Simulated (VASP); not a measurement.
# NaHF2 (R-3m) in VASP: a series of runs

Runs on NaHF2. Level: PBEsol. Tasks: single point.

All numbers are computed with VASP 6.6.1; they aren't measurements. Logs are shortened: lines on timing, memory, paths and dates and some standing lists are left out, and cuts for length are marked.

### 1 The cell of the first run

Symmetry: R-3m, No. 166, trigonal system. The conventional cell has a = 3.630 Å, b = 3.630 Å, c = 13.221 Å, α = 90.00°, β = 90.00°, γ = 120.00°. Within 3.1 Å of Na (site symmetry -3m) lie 6 F at 2.33 Å and 6 H at 3.04 Å. H (site symmetry -3m) has 2 F at 1.19 Å within 1.6 Å. Within 1.6 Å of F (site symmetry 3m) lie 1 H at 1.19 Å.

### 2 Single point, PBEsol (strain +0.050 along x and y, -0.050 along z)

File INCAR:

```
SYSTEM = NaHF2
ALGO     = Normal         ! electronic algorithm
EDIFF    = 1E-6           ! SCF threshold, eV
ENCUT    = 970            ! plane-wave cutoff, eV
GGA      = PS             ! functional
GGA_COMPAT= .False.      
ISIF     = 2              ! what is computed and relaxed
ISMEAR   = 0              ! smearing method
LASPH    = .True.         ! aspherical terms in the spheres
LCHARG   = .False.        ! write CHGCAR
LREAL    = .False.        ! projectors in reciprocal space
LWAVE    = .False.        ! write WAVECAR
NBANDS   = 20             ! bands
NELM     = 120            ! most SCF steps
PREC     = Accurate       ! precision mode
SIGMA    = 0.05           ! smearing width, eV
```

File KPOINTS:

```
k-points
0
Gamma
  9 9 9
  0 0 0
```

File POSCAR:

```
NaHF2
1.0
    1.8148674780      1.0478142270      4.4069271639
   -1.8148674780      1.0478142270      4.4069271639
    0.0000000000     -2.0956284539      4.4069271639
Na H F
1 1 2
Direct
    0.0000000000      0.0000000000      0.0000000000
    0.5000000000      0.5000000000      0.5000000000
    0.4100000000      0.4100000000      0.4100000000
    0.5900000000      0.5900000000      0.5900000000
```

Potentials or basis: VASP PAW PBE potentials, release 64 (Na_sv, H, F).

The run is started by

```bash
$ cat potpaw_PBE.64/Na_sv/POTCAR potpaw_PBE.64/H/POTCAR potpaw_PBE.64/F/POTCAR > POTCAR
$ mpirun -np 1 vasp_std > vasp.out
```

OUTCAR:

```text
SYSTEM = NaHF2
   EDIFF = 1E-6
   ENCUT = 970
   GGA = PS
   ISIF = 2
   ISMEAR = 0
   LASPH = .True.
   LREAL = .False.
   NELM = 120
   PREC = Accurate

 ion  position               nearest neighbor table
   1  0.000  0.000  0.000-
   2  0.500  0.500  0.500-   3 1.19   4 1.19
   3  0.410  0.410  0.410-   2 1.19
   4  0.590  0.590  0.590-   2 1.19

  LATTYP: Found a trigonal (rhomboedric) cell.
 ALAT       =     4.8798222964
 COS(alpha) =     0.7233620115

  Lattice vectors:

 A1 = (   1.8148674780,   1.0478142270,   4.4069271639)
 A2 = (  -1.8148674780,   1.0478142270,   4.4069271639)
 A3 = (   0.0000000000,  -2.0956284539,   4.4069271639)

Analysis of symmetry for initial positions (statically):
=====================================================================
 Subroutine PRICEL returns:
 Original cell was already a primitive cell.

 Routine SETGRP: Setting up the symmetry group for a
 trigonal (rhombohedral) supercell.

 Subroutine GETGRP returns: Found 12 space group operations
 (whereof 12 operations were pure point group operations)
 out of a pool of 12 trial point group operations.

The static configuration has the point symmetry D_3d.

Analysis of symmetry for dynamics (positions and initial velocities):
=====================================================================
 Subroutine PRICEL returns:
 Original cell was already a primitive cell.

 Routine SETGRP: Setting up the symmetry group for a
 trigonal (rhombohedral) supercell.

 Subroutine GETGRP returns: Found 12 space group operations
 (whereof 12 operations were pure point group operations)
 out of a pool of 12 trial point group operations.

The dynamic configuration has the point symmetry D_3d.

 Subroutine INISYM returns: Found 12 space group operations
 (whereof 12 operations are pure point group operations),
 and found     1 'primitive' translations

----------------------------------------------------------------------------------------

                                     Primitive cell

  volume of cell :      50.2824

  direct lattice vectors                    reciprocal lattice vectors
     1.814867478  1.047814227  4.406927164     0.275502209  0.159061275  0.075638494
    -1.814867478  1.047814227  4.406927164    -0.275502209  0.159061275  0.075638494
     0.000000000 -2.095628454  4.406927164     0.000000000 -0.318122550  0.075638494

  length of vectors
     4.879822296  4.879822296  4.879822296     0.326991037  0.326991037  0.326991037

  position of ions in fractional coordinates (direct lattice)
     0.000000000  0.000000000  0.000000000
     0.500000000  0.500000000  0.500000000
     0.410000000  0.410000000  0.410000000
     0.590000000  0.590000000  0.590000000

  ion indices of the primitive-cell ions
   primitive index   ion index
                 1           1
                 2           2
                 3           3
                 4           4

----------------------------------------------------------------------------------------

 KPOINTS: k-points

Automatic generation of k-mesh.
 Grid dimensions read from file:
 generate k-points for:    9    9    9

 Generating k-lattice:

  Cartesian coordinates                     Fractional coordinates (reciprocal lattice)
     0.030611357  0.017673475  0.008404277     0.111111111  0.000000000  0.000000000
    -0.030611357  0.017673475  0.008404277     0.000000000  0.111111111  0.000000000
     0.000000000 -0.035346950  0.008404277    -0.000000000 -0.000000000  0.111111111

  Length of vectors
     0.036332337  0.036332337  0.036332337

  Shift w.r.t. Gamma in fractional coordinates (k-lattice)
     0.000000000  0.000000000  0.000000000

 Subroutine IBZKPT returns following result:
 ===========================================

 Found     85 irreducible k-points:

 Following reciprocal coordinates:
            Coordinates               Weight
  0.000000  0.000000  0.000000      1.000000
  0.111111  0.000000  0.000000      6.000000
  0.222222  0.000000  0.000000      6.000000
  0.333333  0.000000  0.000000      6.000000
  0.444444  0.000000  0.000000      6.000000
  0.111111  0.111111  0.000000      6.000000
[... 16 lines left out ...]
 -0.333333  0.333333  0.000000      6.000000
  0.444444  0.444444  0.000000      6.000000
 [... further k-points ...]
   k-points           NKPTS =     85   k-points in BZ     NKDIM =     85   number of bands    NBANDS=     20
   number of dos      NEDOS =    301   number of ions     NIONS =      4
   total plane-waves  NPLWV = 125000
   dimension x,y,z NGX =    50 NGY =   50 NGZ =   50
   dimension x,y,z NGXF=   100 NGYF=  100 NGZF=  100
   ions per type =               1   1   2
   NGX,Y,Z   is equivalent  to a cutoff of  17.03, 17.03, 17.03 a.u.
   NGXF,Y,Z  is equivalent  to a cutoff of  34.07, 34.07, 34.07 a.u.
 SYSTEM =  NaHF2
   PREC   = accura    normal or accurate (medium, high low for compatibility)
   ISTART =      0    job   : 0-new  1-cont  2-samecut
[... 25 lines left out ...]
   IMIX   =      4    mixing-type and parameters
     AMIX     =   0.40;   BMIX     =  1.00
     AMIX_MAG =   1.60;   BMIX_MAG =  1.00
  volume/ion in A,a.u.               =      12.57        84.83
  Fermi-wavevector in a.u.,A,eV,Ry     =   1.279400  2.417716 22.270904  1.636865
  Thomas-Fermi vector in A             =   2.411888
   LORBIT       =      0    0 simple, 1 ext, 2 COOP (PROOUT), +10 PAW based schemes
   GGA     = PS    functional components
   LHFCALC =     F    Hartree Fock is set to
   AEXX    =    0.0000 exact exchange contribution
   IVDW    =     0    specifies the selected vdW correction
   LEPSILON=     F    determine dielectric tensor
   LRPA    =     F    only Hartree local field effects (RPA)
 non-spin polarized calculation
 Gauss-broadening in eV      SIGMA  =   0.05
  energy-cutoff  :      970.00
  volume of cell :       50.28
 maximum number of plane-waves:      3469
 NGX is ok and might be reduce to    50
   NGX = 25   NGY = 25   NGZ = 25

 number of electron      24.0000004 magnetization

 Free energy of the ion-electron system (eV)
  ---------------------------------------------------
  ext. energy  EPLUGINS =         0.00000000
  ---------------------------------------------------
  free energy    TOTEN  =       -17.64032644 eV

  energy without entropy =      -17.64032644  energy(sigma->0) =      -17.64032644

 E-fermi :  -3.5377     XC(G=0):  -7.9223

 val. band max:       -3.9198209638   @ k =   0.4444   0.4444   0.4444
 cond. band min:       2.7054834472   @ k =   0.0000   0.0000   0.0000
 fundamental gap:      6.6253044110
 Fermi energy:        -3.5376596629

 k-point     1 :       0.0000    0.0000    0.0000
  band No.  band energies     occupation
      1     -50.1790      2.00000
      2     -24.0230      2.00000
      3     -23.0975      2.00000
      4     -22.2400      2.00000
      5     -22.2400      2.00000
      6     -22.0921      2.00000
[... 12 lines left out ...]
     19      16.1440      0.00000
     20      16.1440      0.00000

 k-point     2 :       0.1111    0.0000    0.0000
  band No.  band energies     occupation
      1     -50.1787      2.00000
      2     -24.0281      2.00000
      3     -23.0829      2.00000
      4     -22.2414      2.00000
      5     -22.2260      2.00000
      6     -22.1122      2.00000
[... 12 lines left out ...]
     19      15.4208      0.00000
     20      16.0044      0.00000

 k-point     3 :       0.2222    0.0000    0.0000
  band No.  band energies     occupation
      1     -50.1779      2.00000
      2     -24.0405      2.00000
      3     -23.0429      2.00000
      4     -22.2453      2.00000
      5     -22.2005      2.00000
      6     -22.1569      2.00000
[... 12 lines left out ...]
     19      14.1957      0.00000
     20      15.7542      0.00000

 k-point     4 :       0.3333    0.0000    0.0000
  band No.  band energies     occupation
      1     -50.1770      2.00000
      2     -24.0537      2.00000
      3     -22.9905      2.00000
      4     -22.2497      2.00000
      5     -22.2487      2.00000
      6     -22.1381      2.00000
[... 429 lines left out ...]
 k-point    23 :      -0.3333    0.3333    0.0000
  band No.  band energies     occupation
      1     -50.1760      2.00000
      2     -23.9649      2.00000
      3     -23.1601      2.00000
      4     -22.3082      2.00000
      5     -22.1752      2.00000
      6     -22.0679      2.00000
[... 12 lines left out ...]
     19      15.1364      0.00000
     20      15.2372      0.00000

 k-point    24 :       0.4444    0.4444    0.0000
  band No.  band energies     occupation
      1     -50.1764      2.00000
      2     -23.8742      2.00000
      3     -23.2920      2.00000
      4     -22.3054      2.00000
      5     -22.2531      2.00000
      6     -21.9608      2.00000
[... 12 lines left out ...]
     19      16.1112      0.00000
     20      16.3158      0.00000

 [... further k-points ...]

------------------------ aborting loop because EDIFF is reached ----------------------------------------

  FORCE on cell =-STRESS in cart. coord.  units (eV):
  Direction    XX          YY          ZZ          XY          YZ          ZX
  --------------------------------------------------------------------------------------
  -------------------------------------------------------------------------------------
  Total       -0.3554290     -0.3554290     -2.1237066      0.0000000     -0.0000000      0.0000000
  in kB      -11.3252306    -11.3252306    -67.6688458      0.0000000     -0.0000000      0.0000000
  external PRESSURE =     -30.1064357 kB  Pullay stress =       0.0000000 kB

 VOLUME and BASIS-vectors are now :
 -----------------------------------------------------------------------------
  energy-cutoff  :      970.00
  volume of cell :       50.28
      direct lattice vectors                 reciprocal lattice vectors
     1.814867478  1.047814227  4.406927164     0.275502209  0.159061275  0.075638494
    -1.814867478  1.047814227  4.406927164    -0.275502209  0.159061275  0.075638494
     0.000000000 -2.095628454  4.406927164     0.000000000 -0.318122550  0.075638494

 POSITION                                       TOTAL-FORCE (eV/Angst)
 -----------------------------------------------------------------------------------
      0.00000      0.00000      0.00000         0.000000      0.000000      0.000000
      0.00000      0.00000      6.61039        -0.000000      0.000000      0.000000
      0.00000      0.00000      5.42052        -0.000000      0.000000      1.224410
      0.00000      0.00000      7.80026        -0.000000     -0.000000     -1.224410
 -----------------------------------------------------------------------------------
    total drift:                                0.000000     -0.000000     -0.000000

  FREE ENERGIE OF THE ION-ELECTRON SYSTEM (eV)
  ---------------------------------------------------
  free  energy   TOTEN  =       -17.6403264433 eV

  energy  without entropy=      -17.6403264433  energy(sigma->0) =      -17.64032644
```

Wall time 3.1 min (1 thread of Intel Xeon 6975P-C (Granite Rapids), shared host); peak memory 0.45 GiB.

What came out:

- Free energy: -17.6403 eV
- Pressure: -3.0 GPa
- Largest force: 1.224 eV/Å
- Band gap on the k mesh: 6.63 eV (least direct gap 6.77 eV)

Forces on the atoms (eV/Å):
```
Na   0.000  0.000  0.000
H    0.000  0.000  0.000
F    0.000  0.000  1.224
F    0.000  0.000 -1.224
```

Caveat: the cell differs from its parent crystal (strain +0.050 along x and y, -0.050 along z); the cell stands under tension; the PAW data sets were made with another functional, which shifts forces and pressure a little; an odd mesh through Γ misses points on the zone boundary, where band edges can lie.

### 3 Single point, PBEsol (strain -0.050 along x and y, -0.050 along z)

File INCAR:

```
SYSTEM = NaHF2
PREC     = Accurate       ! precision mode
ENCUT    = 970            ! plane-wave cutoff, eV
EDIFF    = 1E-6           ! SCF threshold, eV
ISMEAR   = 0              ! smearing method
SIGMA    = 0.05           ! smearing width, eV
LREAL    = .FALSE.        ! projectors in reciprocal space
LASPH    = .TRUE.         ! aspherical terms in the spheres
NELM     = 120            ! most SCF steps
ALGO     = Normal         ! electronic algorithm
ISIF     = 2              ! what is computed and relaxed
LWAVE    = .FALSE.        ! write WAVECAR
LCHARG   = .FALSE.        ! write CHGCAR
GGA      = PS             ! functional
NBANDS   = 20             ! bands
GGA_COMPAT= .FALSE.
```

File KPOINTS:

```
regular mesh
0
G
  9 9 9
  0 0 0
```

File POSCAR:

```
NaHF2
1.0
    1.6420229563      0.9480223958      4.4069271639
   -1.6420229563      0.9480223958      4.4069271639
    0.0000000000     -1.8960447916      4.4069271639
Na H F
1 1 2
Direct
    0.0000000000      0.0000000000      0.0000000000
    0.5000000000      0.5000000000      0.5000000000
    0.4100000000      0.4100000000      0.4100000000
    0.5900000000      0.5900000000      0.5900000000
```

Potentials or basis: VASP PAW PBE potentials, release 64 (Na_sv, H, F).

The run is started by

```bash
$ cat potpaw_PBE.64/Na_sv/POTCAR potpaw_PBE.64/H/POTCAR potpaw_PBE.64/F/POTCAR > POTCAR
$ mpirun -np 1 vasp_std > vasp.out
```

It took 7.1 min on 1 thread of Intel Xeon 6975P-C (Granite Rapids), shared host; peak memory 0.41 GiB.

Results (log left out):

```
Free energy            : -17.4499 eV
Pressure               : 4.9 GPa
Largest force          : 1.903 eV/Å
Band gap on the k mesh : 7.20 eV (least direct gap 7.42 eV)
```

Forces in eV/Å, atoms in the order of the input:
```
Na   0.000  0.000  0.000
H    0.000  0.000  0.000
F    0.000  0.000  1.903
F    0.000  0.000 -1.903
```

Stress tensor (GPa, compression positive):
```
 8.79  0.00  0.00
 0.00  8.79  0.00
 0.00  0.00 -2.94
```

Levels at points of the mesh, in eV from the valence-band top:
| k point | band 8 | band 9 | band 10 | band 11 | band 12 | band 13 | band 14 | band 15 | band 16 | band 17 |
| --- | --- | --- | --- | --- | --- | --- | --- | --- | --- | --- |
| (0.00, 0.00, 0.00) | -0.42 | -0.42 | -0.38 | -0.38 | -0.23 | 7.20 | 14.02 | 16.00 | 16.80 | 20.31 |

Caveat: the cell differs from its parent crystal (strain -0.050 along x and y, -0.050 along z); the cell stands under pressure; the PAW data sets were made with another functional, which shifts forces and pressure a little; an odd mesh through Γ misses points on the zone boundary, where band edges can lie.

### 4 Single point, PBEsol (strain +0.000 along x and y, -0.050 along z)

File INCAR:

```
SYSTEM = NaHF2
PREC = Accurate
ENCUT = 970
EDIFF = 1E-6
ISMEAR = 0
SIGMA = 0.05
LREAL = .False.
LASPH = .True.
NELM = 120
ALGO = Normal
ISIF = 2
LWAVE = .False.
LCHARG = .False.
GGA = PS
NBANDS = 20
GGA_COMPAT = .False.
```

File KPOINTS:

```
Automatic mesh
0
Gamma
  9 9 9
  0 0 0
```

File POSCAR:

```
NaHF2
1.0
    1.7284452171      0.9979183114      4.4069271639
   -1.7284452171      0.9979183114      4.4069271639
    0.0000000000     -1.9958366228      4.4069271639
Na H F
1 1 2
Direct
    0.0000000000      0.0000000000      0.0000000000
    0.5000000000      0.5000000000      0.5000000000
    0.4100000000      0.4100000000      0.4100000000
    0.5900000000      0.5900000000      0.5900000000
```

The run is started by

```bash
$ cat potpaw_PBE.64/Na_sv/POTCAR potpaw_PBE.64/H/POTCAR potpaw_PBE.64/F/POTCAR > POTCAR
$ mpirun -np 1 vasp_std > vasp.out
```

Run time: 2.5 min. Hardware: 1 thread of Intel Xeon 6975P-C (Granite Rapids), shared host; peak memory 0.43 GiB.

It converged, with:

| Property | Result |
| --- | --- |
| Free energy | -17.6123 eV |
| Pressure | -0.1 GPa |
| Largest force | 1.490 eV/Å |
| Band gap on the k mesh | 6.90 eV (least direct gap 7.07 eV) |

Forces on the atoms (eV/Å):
```
Na   0.000  0.000  0.000
H    0.000  0.000  0.000
F    0.000  0.000  1.490
F    0.000  0.000 -1.490
```

Stress tensor (GPa, compression positive):
```
 2.62  0.00  0.00
 0.00  2.62  0.00
 0.00  0.00 -5.58
```

Levels at points of the mesh, in eV from the valence-band top:
| k point | band 8 | band 9 | band 10 | band 11 | band 12 | band 13 | band 14 | band 15 | band 16 | band 17 |
| --- | --- | --- | --- | --- | --- | --- | --- | --- | --- | --- |
| (0.00, 0.00, 0.00) | -0.40 | -0.40 | -0.38 | -0.38 | -0.17 | 6.90 | 13.68 | 15.64 | 16.47 | 19.22 |

Caveat: the cell differs from its parent crystal (strain +0.000 along x and y, -0.050 along z); the PAW data sets were made with another functional, which shifts forces and pressure a little; an odd mesh through Γ misses points on the zone boundary, where band edges can lie.

### 5 Single point, PBEsol (strain +0.050 along x and y, -0.050 along z)

File INCAR:

```
SYSTEM = NaHF2
ALGO     = Normal         ! electronic algorithm
EDIFF    = 1E-6           ! SCF threshold, eV
ENCUT    = 600            ! plane-wave cutoff, eV
GGA      = PS             ! functional
GGA_COMPAT= .False.      
ISIF     = 2              ! what is computed and relaxed
ISMEAR   = 0              ! smearing method
LASPH    = .True.         ! aspherical terms in the spheres
LCHARG   = .False.        ! write CHGCAR
LREAL    = .False.        ! projectors in reciprocal space
LWAVE    = .False.        ! write WAVECAR
NBANDS   = 20             ! bands
NELM     = 120            ! most SCF steps
PREC     = Accurate       ! precision mode
SIGMA    = 0.05           ! smearing width, eV
```

File KPOINTS:

```
k-points
0
Gamma
  9 9 9
  0 0 0
```

File POSCAR:

```
NaHF2
1.0
    1.8148674780      1.0478142270      4.4069271639
   -1.8148674780      1.0478142270      4.4069271639
    0.0000000000     -2.0956284539      4.4069271639
Na H F
1 1 2
Direct
    0.0000000000      0.0000000000      0.0000000000
    0.5000000000      0.5000000000      0.5000000000
    0.4100000000      0.4100000000      0.4100000000
    0.5900000000      0.5900000000      0.5900000000
```

The run is started by

```bash
$ cat potpaw_PBE.64/Na_sv/POTCAR potpaw_PBE.64/H/POTCAR potpaw_PBE.64/F/POTCAR > POTCAR
$ mpirun -np 1 vasp_std > vasp.out
```

It took 2.6 min on 1 thread of Intel Xeon Platinum 8259CL at 2.50GHz (Skylake/Cascade Lake), shared host; peak memory 0.28 GiB.

The run converged, but its numbers aren't listed here, since they failed a check.

Caveat: the cell differs from its parent crystal (strain +0.050 along x and y, -0.050 along z); the cutoff lies under the usual one of these potentials, which adds a basis-set error; the PAW data sets were made with another functional, which shifts forces and pressure a little; an odd mesh through Γ misses points on the zone boundary, where band edges can lie.

### 6 The runs side by side

```csv
cell,gap on the mesh (eV),pressure (GPa),largest force (eV/Å)
"a = 4.880 Å, angles 43.7°, 4 atoms",6.63,-3.0,1.22
"a = 4.797 Å, angles 40.0°, 4 atoms",7.20,4.9,1.90
"a = 4.838 Å, angles 41.9°, 4 atoms",6.90,-0.1,1.49
```

Alike in all rows: task single point; level PBEsol; potentials or basis VASP PAW PBE potentials, release 64 (Na_sv, H, F); no spin polarisation; k mesh 9 × 9 × 9; cutoff (eV) 970; smearing gaussian 0.05 eV.

Caveats: the PAW data sets were made with another functional, which shifts forces and pressure a little; an odd mesh through Γ misses points on the zone boundary, where band edges can lie; the cell stands under tension (at least some runs); the cell stands under pressure (at least some runs).

Absolute energies hang on the potentials; compare differences alone.

A second look at the settings:

There is a fault in the input of one of the VASP runs behind these results (NaHF2, PBEsol, 9×9×9 mesh, Na_sv). ENCUT = 600 eV lies below the default cutoff (ENMAX) of the Na_sv potential. An incomplete basis shows most in the stress, where it acts as a false pressure (Pulay stress), and so also in a relaxed cell. The usual choice for stresses is about 1.3 times the largest ENMAX.

So the calculation was run again with this line in the INCAR, all else as before:

```
ENCUT = 840
```

|  | first run | second run |
| --- | --- | --- |
| pressure (GPa) | -9.11 | -2.84 |
| largest force on an atom (eV/Å) | 1.217 | 1.225 |

With the change the pressure rises by 6.27 GPa. As far as this setting goes, the second run's values are the better ones. The other settings and the input cell are as before, and weren't tested.

Both runs used VASP 6.6.1, the later one in a build with local bug fixes that don't change this comparison. The second took 185 s on one core of an Intel Xeon 6975P-C, on a shared host.
